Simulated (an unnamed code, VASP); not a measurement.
## Cross-check of WO2 between VASP and the unnamed code

Aim: how closely do two programs agree when they are given the same cell, functional and k mesh? The cell is taken from a series of runs on this material, whose earlier steps may have relaxed, scaled, displaced or heated it; both programs get it as it stands.

Main program and level: unnamed code; plane waves, with VASP 6.6.1 beside it; LDA.

### 1. Starting point

The cell holds 3 atoms: 1 W and 2 O. Cell: a = 2.932 Å, b = 2.932 Å, c = 28.700 Å, α = 90.0°, β = 90.0°, γ = 120.0°. Vacuum lies along c.

### 2. The unnamed code: zone-centre phonons, LDA

The unnamed code runs on its PAW soft_1 files.

Second derivatives magnify differences that forces hide, and they need a tight electronic threshold.

input.yaml

```yaml
crystal:
  lattice:
    - [2.9323622913, 0.0, 0.0]
    - [-1.4661811456, 2.5395002374, 0.0]
    - [0.0, 0.0, 28.7]
  atoms:
    - { symbol: W, position: [0.3333333333, 0.6666666667, 0.3484320557] }
    - { symbol: O, position: [0.6666666667, 0.3333333333, 0.3895753951] }
    - { symbol: O, position: [0.6666666667, 0.3333333333, 0.3072887164] }
  periodic: [true, true, false]
kpoints:
  mp_grid: { grid: [12, 12, 1] }
hamiltonian:
  xc: lda
  pseudopotentials: { kind: paw, paw: { folder: soft_1 }, xc_functional: pbe }
scf:
  occupations: { method: fixed }
output:
  eigenvalues: true
phonons:
  method: dfpt
```

On the command line:

```
$ dft run input.yaml --threads 4 --pin off --max-ram 16384MiB --backend cpu --events-out ev --progress --plain --runs-dir out
```

Numbers of over 12 decimals in the logs are rounded to 6 here.

Output:

```text
Warning: crystal.symmetry: narrowed to the stabiliser of the run's FFT grids — unitary ops 12 → 6. A phonons.method: dfpt run fills in the rows of the dynamical matrix that it does not solve by its symmetry operations, which is exact only for operations that map its FFT grids onto themselves: filled in by any other, the frequencies could depend on the order in which like atoms are typed, or, by more than the grids' own error, on where the crystal sits among the grids' points. Excluded: 6 operations. The run can therefore solve more perturbations, solve them on more k-points, or both, and cost more. [rest of the remark cut]
Engine: dft, aarch64-unknown-linux-gnu
Pseudopotentials: kind: paw
Pseudopotential: W, paw, valence charge 14, recommended cutoff 420 eV (normal), soft_1/W.paw
Pseudopotential: O, paw, valence charge 6, recommended cutoff 420 eV (normal), soft_1/O.paw
Functional definition: SPW92
  exchange = slater_x
  correlation = pw_c
Crystal: 3 atoms, lattice volume = 213.721 Å³
Basis set: ecut = 420 eV, 4127 PW (Γ), exchange–correlation on 40×40×384 points (8 copies of the dense FFT grid, shifted against one another)
Bands: 17, of which v1, the nominal top of the filled ones, is band 13 counted from 1 (12 counted from 0)
Symmetry: 12 space group operations
k-points: 43 of 144 (irreducible under 2 space group operations, time reversal used)
Non-local potential: W, projectors of the file, l = 0: 3, l = 1: 2, l = 2: 2, l = 3: 1
Non-local potential: O, projectors of the file, l = 0: 2, l = 1: 2, l = 2: 1
PAW form: soft (Blöchl's): semilocal exchange-correlation on the pseudo side does not see the compensation charge
PAW frozen core: W, regenerated for the run's functional, and the local potential with it (the file was generated under x = pbe(κ = 0.804, μ = 0.219515), c = pbe(β = 0.066725))
PAW frozen core: O, regenerated for the run's functional, and the local potential with it (the file was generated under x = pbe(κ = 0.804, μ = 0.219515), c = pbe(β = 0.066725))
PAW one-centre angular grid: W, 590 points (default); XC on 64 Gauss nodes
PAW one-centre angular grid: O, 110 points (default); XC on 64 Gauss nodes
Initial density: superposition of atomic densities (neutral atoms: chi_scale 0, normalization atom)
Initial wavefunctions: pseudopotential atomic-orbital guess
Functional: x = slater, c = lda
SCF iter   1: F=—  HF=-11244.307128 eV  |F-HF|=—  |Δ(HF+E_count)|=         —  Δρ=6.66e-2  dr2=1.06e1  ethr=3.10e-3  ⟨swp⟩=7.5  Hψ=4955  notcnv=0  defer=70
preconditioner: auto → none  [insulator: Δε(μ)=1.316 eV  Ē_g=12.988 eV  n_scr=16 (ndim 8)  ℏωp=10.8 eV  f_vac=0.802  ε∞_Penn≈1.7]
SCF iter   2: F=—  HF=-11244.743665 eV  |F-HF|=—  |Δ(HF+E_count)|=   4.37e-1  Δρ=8.52e-2  dr2=1.66e1  ethr=3.10e-3  ⟨swp⟩=6.1  Hψ=3221  notcnv=0  defer=68
SCF iter   3: F=—  HF=-11241.852866 eV  |F-HF|=—  |Δ(HF+E_count)|=    2.89e0  Δρ=1.59e-2  dr2=1.87e-1  ethr=3.10e-3  ⟨swp⟩=5.2  Hψ=2726  notcnv=0  defer=72
SCF iter   4: F=—  HF=-11241.822885 eV  |F-HF|=—  |Δ(HF+E_count)|=   3.00e-2  Δρ=6.07e-3  dr2=8.38e-2  ethr=7.21e-4  ⟨swp⟩=3.9  Hψ=1885  notcnv=0  defer=81
SCF iter   5: F=—  HF=-11241.809420 eV  |F-HF|=—  |Δ(HF+E_count)|=   1.35e-2  Δρ=2.47e-3  dr2=2.18e-2  ethr=3.22e-4  ⟨swp⟩=3.1  Hψ=1231  notcnv=0  defer=86
SCF iter   6: F=—  HF=-11241.805222 eV  |F-HF|=—  |Δ(HF+E_count)|=   4.20e-3  Δρ=8.02e-4  dr2=1.49e-3  ethr=8.39e-5  ⟨swp⟩=3.7  Hψ=1753  notcnv=0  defer=86
SCF iter   7: F=—  HF=-11241.804879 eV  |F-HF|=—  |Δ(HF+E_count)|=   3.44e-4  Δρ=9.84e-5  dr2=1.46e-5  ethr=5.74e-6  ⟨swp⟩=4.0  Hψ=1818  notcnv=0  defer=86
SCF iter   8: F=—  HF=-11241.804877 eV  |F-HF|=—  |Δ(HF+E_count)|=   1.47e-6  Δρ=3.34e-5  dr2=1.45e-6  ethr=5.60e-8  ⟨swp⟩=3.6  Hψ=1712  notcnv=0  defer=86
SCF iter   9: F=—  HF=-11241.804975 eV  |F-HF|=—  |Δ(HF+E_count)|=   9.75e-5  Δρ=1.27e-5  dr2=1.74e-7  ethr=5.58e-9  ⟨swp⟩=3.4  Hψ=1614  notcnv=0  defer=85
SCF iter  10: F=—  HF=-11241.804975 eV  |F-HF|=—  |Δ(HF+E_count)|=   7.82e-8  Δρ=2.26e-6  dr2=4.67e-9  ethr=6.71e-10  ⟨swp⟩=3.4  Hψ=1596  notcnv=0  defer=84
SCF iter  11: F=—  HF=-11241.804975 eV  |F-HF|=—  |Δ(HF+E_count)|=   2.48e-9  Δρ=2.59e-7  dr2=1.09e-10  ethr=1.80e-11  ⟨swp⟩=4.2  Hψ=1886  notcnv=0  defer=82
SCF iter  12: F=-11241.804975 eV  HF=-11241.804975 eV  |F-HF|=3.09e-11  |Δ(HF+E_count)|=  1.09e-11  Δρ=1.25e-7  dr2=1.73e-11  ethr=1.00e-12  ⟨swp⟩=19.1  Hψ=7103  notcnv=0
SCF 1 converged in 12 iterations: F = -11241.804975 eV  dr2 = 1.73e-11
  greatest PAW one-centre occupation: 0.999 electrons in one spin orbital (limit 2), on the W atom at site 0 (counted from 0), in its partial waves of l = 0
DFPT response loops at Γ: preconditioner auto → none (the input reference at scf.mixing.eps_inf says where Resta's filter doesn't serve); β = 0.50; Broyden in place of MSR1
SCF converged after 12 iterations
Free energy (F): -11241.804975 eV
Harris-Foulkes:  -11241.804975 eV  (|F-HF|=3.09e-11)
Internal energy: -11241.804975 eV  (E = F + TS)
E sigma→0 (E₀):  -11241.804975 eV
Fermi energy:    -6.114926 eV
--- Per-component energies (eV) ---
  E_band       = -708.044486
  E_kinetic    = 750.377548
  E_local      = -51483.726021  (includes V_loc(G=0)·N_el)
  E_nonlocal   = 88.232606
  E_hartree    = 25299.726327
  E_xc         = -403.838365
  E_vxc        = -408.886565  (∫ρ·V_xc dr)
  E_paw        = -8626.051669  (= ΣΔE_a)
  E_vpaw       = -253.496349  (= ΣTr[D̂ρ^β])
  E_aug_tail   = 0.001739  (compensation charges beyond the density's cutoff)
  E_ewald      = 23132.995769
  E_core_change = 0.477092  (= ΣΔE_core)
  E_smearing   = -0.000000  (= −TS)
  E_closure    = 0.000000  (closes the sum)
  Σ components = -11241.804975   (vs F -11241.804975, Δ=0.00e0)
--- Band table (eV; the first three rows and the last of 43) ---
  k-point 0: bands = [... 9 lower, -11.3070, -11.3070, -9.7269, -6.1149, -4.4561, -4.4561, -4.3777, -4.0452]
  k-point 1: bands = [... 9 lower, -11.4681, -11.4299, -9.6307, -6.4059, -4.4485, -4.2859, -4.1644, -3.9565]
  k-point 2: bands = [... 9 lower, -11.8169, -11.7393, -9.5092, -7.1148, -4.4045, -4.2744, -3.9358, -3.3882]
  k-point 42: bands = [... 9 lower, -11.4866, -11.4210, -9.7042, -8.5971, -4.8133, -3.3008, -2.9300, -1.7432]
--- Phonons (Γ-DFPT): 6 representative perturbations + reference, on 43 of 144 k-points (Σ response iterations 27) ---
  ASR residual: 6.574e-5 → 0.000e0 eV/Å²; symmetrization residual: 5.281e-6 eV/Å²
  The last average, over the group as it would stand without the narrowing to the FFT grids, took up to 9.634e-7 eV/Å² of the zone centre's force constants
  ASR residual per site (eV/Å²): 6.57e-5 3.59e-5 3.61e-5
  Γ frequencies (cm⁻¹): 0.00 0.00 0.00 436.24 436.24 440.39 440.39 643.73 713.54
  non-analytic LO–TO correction: not included (Born effective charges unavailable; polar crystals: no LO–TO splitting at Γ)
```

The job ended after 24 s (4 threads of Arm Neoverse V2, shared host; peak memory 0.77 GiB).

Reading the cycles: dr2 is the Hartree energy of the density residual (eV), the measure of convergence; HF is the Harris–Foulkes estimate of the energy, which meets the free energy F at convergence.

[end of part 1 of 2]

[Lines on the potential files, build, host, timing and source positions are cut from VASP's logs without a mark.]

[Logs are printed without paths, hosts, clocks, repeated set-up lines and the standing remarks that a program may print on its own settings, such as how far it seeks lower states.]

[Hosts, paths, dates, database ids (printed as entryN), source tags and the programs' standing remarks are cut or masked in the printed files.]

[VASP runs that did not converge can be left out without a line of their own.]
